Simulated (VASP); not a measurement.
# ZrSe2 (P-3m1) in VASP: G0W0 quasiparticle levels with PBE

Aim: the G0W0 quasiparticle levels of ZrSe2 with PBE.

Everything below comes from runs of VASP 6.6.1. Logs are shortened: lines on timing, memory, paths and dates and some standing lists are left out, and cuts for length are marked.

**1. The cell of the first run**

Symmetry: P-3m1, No. 164, trigonal system. The conventional cell has a = 3.789 Å, b = 3.789 Å, c = 6.181 Å, α = 90.00°, β = 90.00°, γ = 120.00°. Within 3.5 Å of Zr (site symmetry -3m) lie 6 Se at 2.69 Å. Se (site symmetry 3m) has 3 Zr at 2.69 Å within 3.5 Å.

**2. G0W0 quasiparticle levels, PBE**

The input, POSCAR:

```
ZrSe2
1.0
    3.7893855164      0.0000000000      0.0000000000
   -1.8946927582      3.2817041220      0.0000000000
    0.0000000000      0.0000000000      6.1806783696
Zr Se
1 2
Direct
    0.0000000000      0.0000000000      0.0000000000
    0.3333333333      0.6666666667      0.2537453272
    0.6666666667      0.3333333333      0.7462546728
```

The input, INCAR.step1:

```
  ALGO = Normal
  EDIFF = 1E-8
  ENCUT = 500
  GGA = PE
  ISMEAR = 0
  LASPH = True
  LCHARG = False
  LREAL = False
  LWAVE = True
  NELM = 60
  PREC = Accurate
  SIGMA = 0.01
```

The input, INCAR.step2:

```
  ALGO = Exact
  EDIFF = 1E-8
  ENCUT = 500
  GGA = PE
  ISMEAR = 0
  ISTART = 1
  LASPH = True
  LCHARG = False
  LOPTICS = True
  LREAL = False
  LWAVE = True
  NBANDS = 332
  NELM = 1
  PREC = Accurate
  SIGMA = 0.01
```

The input, INCAR.step3:

```
  ALGO = EVGW0
  EDIFF = 1E-8
  ENCUT = 500
  ENCUTGW = 150.0
  GGA = PE
  ISMEAR = 0
  ISTART = 1
  LASPH = True
  LCHARG = False
  LREAL = False
  LWAVE = False
  NBANDS = 332
  NBANDSGW = 20
  NELMGW = 1
  NOMEGA = 48
  PREC = Accurate
  PRECFOCK = Fast
  SIGMA = 0.01
```

The input, KPOINTS:

```
k-points
0
Gamma
  6 6 4
```

Potentials or basis: VASP PAW PBE potentials, release 64 (Zr_sv_GW, Se_GW).

Launch:

```bash
$ cat potpaw_PBE.64/Zr_sv_GW/POTCAR potpaw_PBE.64/Se_GW/POTCAR > POTCAR
$ cp INCAR.step1 INCAR
$ mpirun -np 1 vasp_std > vasp.out
$ cp INCAR.step2 INCAR
$ mpirun -np 1 vasp_std > vasp.out
$ cp INCAR.step3 INCAR
$ mpirun -np 1 vasp_std > vasp.out
```

OUTCAR:

```text
EDIFF = 1E-8
   ENCUT = 500
   ENCUTGW = 150.0
   GGA = PE
   ISMEAR = 0
   ISTART = 1
   LASPH = True
   LREAL = False
   NELMGW = 1
   PREC = Accurate
   PRECFOCK = Fast

 ion  position               nearest neighbor table
   1  0.000  0.000  0.000-   2 2.69   3 2.69   3 2.69   2 2.69   3 2.69   2 2.69
   2  0.333  0.667  0.254-   1 2.69   1 2.69   1 2.69
   3  0.667  0.333  0.746-   1 2.69   1 2.69   1 2.69

  LATTYP: Found a hexagonal cell.
 ALAT       =     3.7893855164
 C/A-ratio  =     1.6310502964

  Lattice vectors:

 A1 = (   3.7893855164,   0.0000000000,   0.0000000000)
 A2 = (  -1.8946927582,   3.2817041220,   0.0000000000)
 A3 = (   0.0000000000,   0.0000000000,   6.1806783696)

Analysis of symmetry for initial positions (statically):
=====================================================================
 Subroutine PRICEL returns:
 Original cell was already a primitive cell.

 Routine SETGRP: Setting up the symmetry group for a
 hexagonal supercell.

 Subroutine GETGRP returns: Found 12 space group operations
 (whereof 12 operations were pure point group operations)
 out of a pool of 24 trial point group operations.

The static configuration has the point symmetry D_3d.

Analysis of symmetry for dynamics (positions and initial velocities):
=====================================================================
 Subroutine PRICEL returns:
 Original cell was already a primitive cell.

 Routine SETGRP: Setting up the symmetry group for a
 hexagonal supercell.

 Subroutine GETGRP returns: Found 12 space group operations
 (whereof 12 operations were pure point group operations)
 out of a pool of 24 trial point group operations.

The dynamic configuration has the point symmetry D_3d.

 Subroutine INISYM returns: Found 12 space group operations
 (whereof 12 operations are pure point group operations),
 and found     1 'primitive' translations

----------------------------------------------------------------------------------------

                                     Primitive cell

  volume of cell :      76.8607

  direct lattice vectors                    reciprocal lattice vectors
[... 38 lines left out ...]

 Subroutine IBZKPT returns following result:
 ===========================================

 Found     24 irreducible k-points:

 Following reciprocal coordinates:
            Coordinates               Weight
  0.000000  0.000000  0.000000      1.000000
  0.166667  0.000000  0.000000      6.000000
  0.333333  0.000000  0.000000      6.000000
  0.500000  0.000000  0.000000      3.000000
  0.166667  0.166667  0.000000      6.000000
  0.333333  0.166667  0.000000     12.000000
[... 16 lines left out ...]
  0.333333  0.166667  0.500000     12.000000
  0.333333  0.333333  0.500000      2.000000
   k-points           NKPTS =     24   k-points in BZ     NKDIM =    144   number of bands    NBANDS=    332
   number of dos      NEDOS =    301   number of ions     NIONS =      3
   total plane-waves  NPLWV =  37632
   dimension x,y,z NGX =    28 NGY =   28 NGZ =   48
   dimension x,y,z NGXF=    56 NGYF=   56 NGZF=   96
   ions per type =               1   2
   NGX,Y,Z   is equivalent  to a cutoff of  12.28, 12.28, 12.91 a.u.
   NGXF,Y,Z  is equivalent  to a cutoff of  24.57, 24.57, 25.82 a.u.
 SYSTEM =  unknown system
   PREC   = accura    normal or accurate (medium, high low for compatibility)
   ISTART =      1    job   : 0-new  1-cont  2-samecut
   ICHARG =      0    charge: 1-file 2-atom 10-const
   ISPIN  =      1    spin polarized calculation?
   LNONCOLLINEAR =      F non collinear calculations
   LSORBIT =      F    spin-orbit coupling
   LASPH  =      T    aspherical Exc in radial PAW
   ENCUT  =  500.0 eV  36.75 Ry    6.06 a.u.   6.91  6.91 11.27*2*pi/ulx,y,z
   NELM   =     60;   NELMIN=  2; NELMDL=  0     # of ELM steps
   EDIFF  = 0.1E-07   stopping-criterion for ELM
   LREAL  =      F    real-space projection
   EDIFFG = 0.1E-06   stopping-criterion for IOM
   NSW    =      0    number of steps for IOM
   IBRION =     -1    ionic relax: 0-MD 1-quasi-New 2-CG
   NFREE  =      0    steps in history (QN), initial steepest desc. (CG)
   ISIF   =      0    stress and relaxation
   ISYM   =      3    0-nonsym 1-usesym 2-fastsym
   POTIM  = 0.5000    time-step for ionic-motion
   TEBEG  =    0.0;   TEEND  =   0.0 temperature during run
   PSTRESS=    0.0 pullay stress
   NELECT =      24.0000    total number of electrons
   NUPDOWN=      -1.0000    fix difference up-down
   EMIN   =  10.00;   EMAX   =-10.00  energy-range for DOS
   EFERMI =   0.00;   METHOD = LEGACY
   ISMEAR =     0;   SIGMA  =   0.01  broadening in eV -4-tet -1-fermi 0-gaus
   EFERMI_NEDOS =   21; number of points for ismear=-14 and -15
   IALGO  =     38    algorithm
   IMIX   =      4    mixing-type and parameters
     AMIX     =   0.40;   BMIX     =  1.00
     AMIX_MAG =   1.60;   BMIX_MAG =  1.00
  volume/ion in A,a.u.               =      25.62       172.89
  Fermi-wavevector in a.u.,A,eV,Ry     =   1.110650  2.098824 16.783370  1.233543
  Thomas-Fermi vector in A             =   2.247204
   LORBIT       =      0    0 simple, 1 ext, 2 COOP (PROOUT), +10 PAW based schemes
   GGA     = PE    functional components
   LHFCALC =     T    Hartree Fock is set to
   PRECFOCK=fast      Normal, Fast or Accurate (Low or Medium for compatibility)
   ENCUT4O =  -1.0   cutoff for four orbital integrals eV
   NKREDX  =     1    reduce k-point grid by
   NKREDY  =     1    reduce k-point grid by
   NKREDZ  =     1    reduce k-point grid by
   AEXX    =    1.0000 exact exchange contribution
   HFSCREEN=    0.0000 screening length (either q_TF or 0.3 A-1)
   HFSCREENC=   0.0000 screening length for correlation (either q_TF or 0.3 A-1)
   ENCUTFOCK=  -1.0 apply spherical cutoff to Coloumb kernel
   IVDW    =     0    specifies the selected vdW correction
   LEPSILON=     F    determine dielectric tensor
   LRPA    =     F    only Hartree local field effects (RPA)
   LRPAFORCE           =     F    calculate RPA forces
   ENCUTGW             = 150.0    cutoff for response function in eV
   ENCUTGWSOFT         = 120.0    soft cutoff for Coulomb kernel in GW response function in eV
   ENCUTLF             =  -1.0    cutoff for local field effects
   NELMGW              =     1    number of iterations in solving QP/BSE equation
   NELMHF              =     1    number of iterations in the inner HF iteration
   NKREDLFX            =     1    NKREDLFY  =   1   NKREDLFZ  =   1
 non-spin polarized calculation
 Gauss-broadening in eV      SIGMA  =   0.01
  energy-cutoff  :      500.00
  volume of cell :       76.86
 maximum number of plane-waves:      1965
  NGX = 16; NGY = 16; NGZ = 28
   NGX = 13   NGY = 13   NGZ = 23
 maximum number of plane-waves:       327

 QP shifts <psi_nk| G(iteration)W_0 |psi_nk>: iteration 1
 for sc-GW calculations column KS-energies equals QP-energies in previous step
 and V_xc(KS)=  KS-energies - (<T + V_ion + V_H > + <T+V_H+V_ion>^1  + <V_x>^1)

 k-point   1 :       0.0000    0.0000    0.0000
  band No.  KS-energies  QP-energies   sigma(KS)   V_xc(KS)     V^pw_x(r,r')   Z            occupation Imag(sigma)

      1     -45.2100     -45.6863     -21.5092     -20.6887     -34.2592       0.5805       2.0000       1.7330
      2     -23.2648     -24.0308     -20.5116     -19.3370     -27.5428       0.6521       2.0000       1.0025
      3     -23.1510     -23.9301     -20.6618     -19.4797     -27.5694       0.6591       2.0000       0.8747
      4     -23.1510     -23.9301     -20.6618     -19.4797     -27.5694       0.6591       2.0000       0.8747
      5      -8.9307      -9.5364     -13.3686     -12.4738     -19.9401       0.6770       2.0000       1.6345
      6      -7.6756      -8.2736     -14.0816     -13.1956     -20.0153       0.6751       2.0000       1.2984
[... 551 lines left out ...]
      6      -7.7273      -8.3038     -14.0683     -13.2134     -20.0442       0.6745       2.0000       1.3181
[... 12 lines left out ...]
     19      11.7871      12.0708     -10.2748     -10.6374      -5.0600       0.7827       0.0000      -0.5551
     20      12.0501      11.9916      -8.1586      -8.0851      -3.6749       0.7947       0.0000      -0.3733
```

Run time: 80 min. Hardware: 1 thread of Intel Xeon 6975P-C (Granite Rapids), shared host; peak memory 2.2 GiB.

What came out:

```
Quasiparticle gap                                   : 1.22 eV
Least direct quasiparticle gap                      : 2.10 eV
Band gap of the starting levels on the mesh         : 0.29 eV
Least direct gap of the starting levels on the mesh : 1.03 eV
```

Caveat: screening cutoff and mesh are small and nothing is extrapolated, so the quasiparticle values aren't converged.

A second look at the settings:

The output of the VASP run above holds a warning:

```
Automatic setting of frequency mesh for GW failed. Frequency mesh
properly not suitable for determining QP energies. Consider
increasing number of kpoints.
```

The frequency grid, with NOMEGA = 48 and OMEGAMAX left to VASP, is too coarse for a Kohn–Sham gap of 0.29 eV. By default VASP stretches the grid to reach the deepest valence level, and Zr_sv_GW holds deep semicore states, so few points are left for the transitions near the gap. The warning speaks of k-points, but it appears when OMEGAMAX/NOMEGA is more than about half the Kohn–Sham gap, and a denser frequency grid ends it on the same k mesh.

The run was repeated with these lines in the INCAR, and nothing else changed:

```
NOMEGA = 224
OMEGAMAX = 30
```

The warning no longer appears. A third run, with NOMEGA = 336, tests whether that is enough.

|  | first run | second run | third run |
| --- | --- | --- | --- |
| quasiparticle gap (eV) | 1.22 | 1.03 | 1.03 |
| least direct quasiparticle gap (eV) | 2.10 | 1.90 | 1.88 |

The coarse grid made the gap 0.19 eV wider than the second run's. Refining further doesn't move it, so about 1.03 eV is the value to keep from these settings. The k mesh, the bands and the response cutoff are unchanged, so this says nothing about their convergence.

All runs used VASP 6.6.1, the later ones in a build with local bug fixes that don't change this comparison. The second took 77 min on one core of an Intel Xeon 6975P-C, on a shared host.
